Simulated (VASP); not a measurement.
Write the native input for VASP 6.6.1 that does the following.

- Task: G0W0 quasiparticle levels
- Functional: PBE
- Potentials or basis: VASP PAW PBE potentials, release 64 (Zr_sv_GW, O_GW)
- Cutoff: 500 eV
- k mesh: 4 × 4 × 4
- Occupations: gaussian, width 0.01 eV
- Spin: no spin polarisation
- Dipole correction: no
- GW scheme: G0W0
- GW iterations: 1
- Cutoff of the response function: 80
- Frequency points: 48
- Empty bands: 60
- Further INCAR settings: ALGO = EVGW0; EDIFF = 1e-08; NBANDS = 72

The system is ZrO2.

```xyz
3
Lattice="0.0000 2.5447 2.5447 2.5447 0.0000 2.5447 2.5447 2.5447 0.0000" Properties=species:S:1:pos:R:3 pbc="T T T"
Zr    0.0000    0.0000    0.0000
O     1.2724    1.2724    1.2724
O     3.8171    3.8171    3.8171
```

The input as run:

POSCAR

```
ZrO2
1.0
    0.0000000000      2.5447135875      2.5447135875
    2.5447135875      0.0000000000      2.5447135875
    2.5447135875      2.5447135875      0.0000000000
Zr O
1 2
Direct
    0.0000000000      0.0000000000      0.0000000000
    0.2500000000      0.2500000000      0.2500000000
    0.7500000000      0.7500000000      0.7500000000
```

INCAR.step1

```
  PREC = Accurate
  ENCUT = 500
  EDIFF = 1E-8
  ISMEAR = 0
  SIGMA = 0.01
  LREAL = F
  LASPH = T
  NELM = 60
  ALGO = Normal
  LWAVE = T
  LCHARG = F
  GGA = PE
```

INCAR.step2

```
  PREC = Accurate
  ENCUT = 500
  EDIFF = 1E-8
  ISMEAR = 0
  SIGMA = 0.01
  LREAL = F
  LASPH = T
  NELM = 1
  ALGO = Exact
  LWAVE = T
  LCHARG = F
  GGA = PE
  NBANDS = 72
  LOPTICS = T
  ISTART = 1
```

INCAR.step3

```
  PREC = Accurate
  ENCUT = 500
  EDIFF = 1E-8
  ISMEAR = 0
  SIGMA = 0.01
  LREAL = F
  LASPH = T
  ALGO = EVGW0
  LWAVE = F
  LCHARG = F
  GGA = PE
  NELMGW = 1
  NBANDS = 72
  ENCUTGW = 80.0
  NOMEGA = 48
  PRECFOCK = Fast
  ISTART = 1
  NBANDSGW = 20
```

KPOINTS

```
regular mesh
0
Gamma
  4 4 4
```

Potentials or basis: VASP PAW PBE potentials, release 64 (Zr_sv_GW, O_GW).

Launch:

```console
$ cat potpaw_PBE.64/Zr_sv_GW/POTCAR potpaw_PBE.64/O_GW/POTCAR > POTCAR
$ cp INCAR.step1 INCAR
$ mpirun -np 1 vasp_std > vasp.out
$ cp INCAR.step2 INCAR
$ mpirun -np 1 vasp_std > vasp.out
$ cp INCAR.step3 INCAR
$ mpirun -np 1 vasp_std > vasp.out
```

It gave:

| Item | Value |
| --- | --- |
| Band gap on the k mesh, mean-field level | 3.36 eV, indirect (least direct gap 3.81 eV) |
| Quasiparticle gap | 4.69 eV |
| Least direct quasiparticle gap | 5.08 eV |

Caveat: the k points lie up to 0.53 Å⁻¹ apart; screening cutoff and mesh are small and nothing is extrapolated, so the quasiparticle values aren't converged.

It took 100 s on 1 thread of Intel Xeon 6975P-C, with other jobs on the host, peak memory 0.3 GiB.

A closer look at the VASP input:

A setting needs another look in the VASP run above. The frequency grid, with NOMEGA = 48 and OMEGAMAX left to VASP, is too coarse. By default VASP stretches the grid to reach the deepest valence level, and Zr_sv_GW holds deep semicore states, so few points are left for the transitions near the gap.

So the calculation was run again with these lines in the INCAR, and nothing else changed:

```
NOMEGA = 96
OMEGAMAX = 30
```

A third run, with NOMEGA = 192, tests whether that is enough.

|  | first run | second run | third run |
| --- | --- | --- | --- |
| quasiparticle gap (eV) | 4.69 | 4.62 | 4.61 |
| least direct quasiparticle gap (eV) | 5.08 | 5.02 | 4.99 |

The coarse grid made the gap 0.07 eV wider than the second run's. Refining further moves it by only 0.01 eV, so about 4.61 eV is the value to keep from these settings. The k mesh, the bands and the response cutoff are unchanged, so this says nothing about their convergence.

All runs used VASP 6.6.1, the later ones in a build with local bug fixes that don't change this comparison. The second took 93 s on one core of an Intel Xeon 6975P-C, on a shared host.
